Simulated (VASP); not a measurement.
Here is a VASP 6.6.1 calculation.

POSCAR

```
LaN
1.0
    0.0000000000      2.8023844612      2.8023844612
    2.8023844612      0.0000000000      2.8023844612
    2.8023844612      2.8023844612      0.0000000000
La N
1 1
Direct
    0.0000000000      0.0000000000      0.0000000000
    0.2500000000      0.2500000000      0.2500000000
```

Contents of INCAR.step1:

```
SYSTEM = LaN
PREC     = Accurate       ! precision mode
ENCUT    = 500            ! plane-wave cutoff, eV
EDIFF    = 1E-8           ! SCF threshold, eV
ISMEAR   = 0              ! smearing method
SIGMA    = 0.01           ! smearing width, eV
LREAL    = .False.        ! projectors in reciprocal space
LASPH    = .True.         ! aspherical terms in the spheres
NELM     = 60             ! most SCF steps
ALGO     = Normal         ! electronic algorithm
LWAVE    = .True.         ! write WAVECAR
LCHARG   = .False.        ! write CHGCAR
GGA      = CA             ! functional
```

The input INCAR.step2:

```
SYSTEM = LaN
PREC     = Accurate       ! precision mode
ENCUT    = 500            ! plane-wave cutoff, eV
EDIFF    = 1E-8           ! SCF threshold, eV
ISMEAR   = 0              ! smearing method
SIGMA    = 0.01           ! smearing width, eV
LREAL    = .False.        ! projectors in reciprocal space
LASPH    = .True.         ! aspherical terms in the spheres
NELM     = 1              ! most SCF steps
ALGO     = Exact          ! electronic algorithm
LWAVE    = .True.         ! write WAVECAR
LCHARG   = .False.        ! write CHGCAR
GGA      = CA             ! functional
NBANDS   = 123            ! bands
LOPTICS  = .True.         ! frequency-dependent dielectric function
ISTART   = 1
```

INCAR.step3

```
SYSTEM = LaN
PREC     = Accurate       ! precision mode
ENCUT    = 500            ! plane-wave cutoff, eV
EDIFF    = 1E-8           ! SCF threshold, eV
ISMEAR   = 0              ! smearing method
SIGMA    = 0.01           ! smearing width, eV
LREAL    = .False.        ! projectors in reciprocal space
LASPH    = .True.         ! aspherical terms in the spheres
ALGO     = EVGW0          ! electronic algorithm
LWAVE    = .False.        ! write WAVECAR
LCHARG   = .False.        ! write CHGCAR
GGA      = CA             ! functional
NELMGW   = 1            
NBANDS   = 123            ! bands
ENCUTGW  = 60             ! cutoff of the response function
NOMEGA   = 48             ! frequency points
PRECFOCK = Fast         
ISTART   = 1            
NBANDSGW = 16
```

The input KPOINTS:

```
Automatic mesh
0
Gamma
  4 4 4
  0 0 0
```

Potentials or basis: VASP PAW LDA potentials, release 64 (La_GW, N_GW).

The run is started by

```console
$ cat potpaw_LDA.64/La_GW/POTCAR potpaw_LDA.64/N_GW/POTCAR > POTCAR
$ cp INCAR.step1 INCAR
$ mpirun -np 1 vasp_std > vasp.out
$ cp INCAR.step2 INCAR
$ mpirun -np 1 vasp_std > vasp.out
$ cp INCAR.step3 INCAR
$ mpirun -np 1 vasp_std > vasp.out
```

(1) Estimate the quasiparticle gap.

(2) Estimate the least direct quasiparticle gap.

(3) Predict the band gap on the k mesh, mean-field level.

## Answers

(1) 1.65 eV.

(2) 2.63 eV.

(3) 1.02 eV, indirect (least direct gap 2.15 eV).

Caveat: the k points lie up to 0.49 Å⁻¹ apart; screening cutoff and mesh are small and nothing is extrapolated, so the quasiparticle values aren't converged; spin-orbit coupling is left out, which moves the levels of the heavy elements.

Timing: the VASP run behind this (2 atoms in its input) took 3.5 min on one MPI rank of Intel Xeon 8259CL. The host was shared with other jobs.

A second look at the settings:

The output of the VASP run above holds a warning:

```
Automatic setting of frequency mesh for GW failed. Frequency mesh
properly not suitable for determining QP energies. Consider
increasing number of kpoints.
```

The frequency grid, with NOMEGA = 48 and OMEGAMAX left to VASP, is too coarse for a Kohn–Sham gap of 1.02 eV. The warning speaks of k-points, but it appears when OMEGAMAX/NOMEGA is more than about half the Kohn–Sham gap, and a denser frequency grid ends it on the same k mesh.

So the calculation was run again with these lines in the INCAR, all else as before:

```
NOMEGA = 96
OMEGAMAX = 30
```

The warning no longer appears. A third run, with NOMEGA = 192, tests whether that is enough.

|  | first run | second run | third run |
| --- | --- | --- | --- |
| quasiparticle gap (eV) | 1.65 | 1.61 | 1.59 |
| least direct quasiparticle gap (eV) | 2.63 | 2.59 | 2.57 |

The gap is not yet settled: the two finer grids differ by 0.02 eV. VASP's default broadening (CSHIFT) shrinks with the grid's spacing, so finer grids also sharpen the poles, and the three values, 1.59 to 1.65 eV, show the uncertainty from this source. The k mesh, the bands and the response cutoff are unchanged, so this says nothing about their convergence.

All runs used VASP 6.6.1, the later ones in a build with local bug fixes that don't change this comparison. The second took 115 s on one core of an Intel Xeon Platinum 8375C, on a shared host.
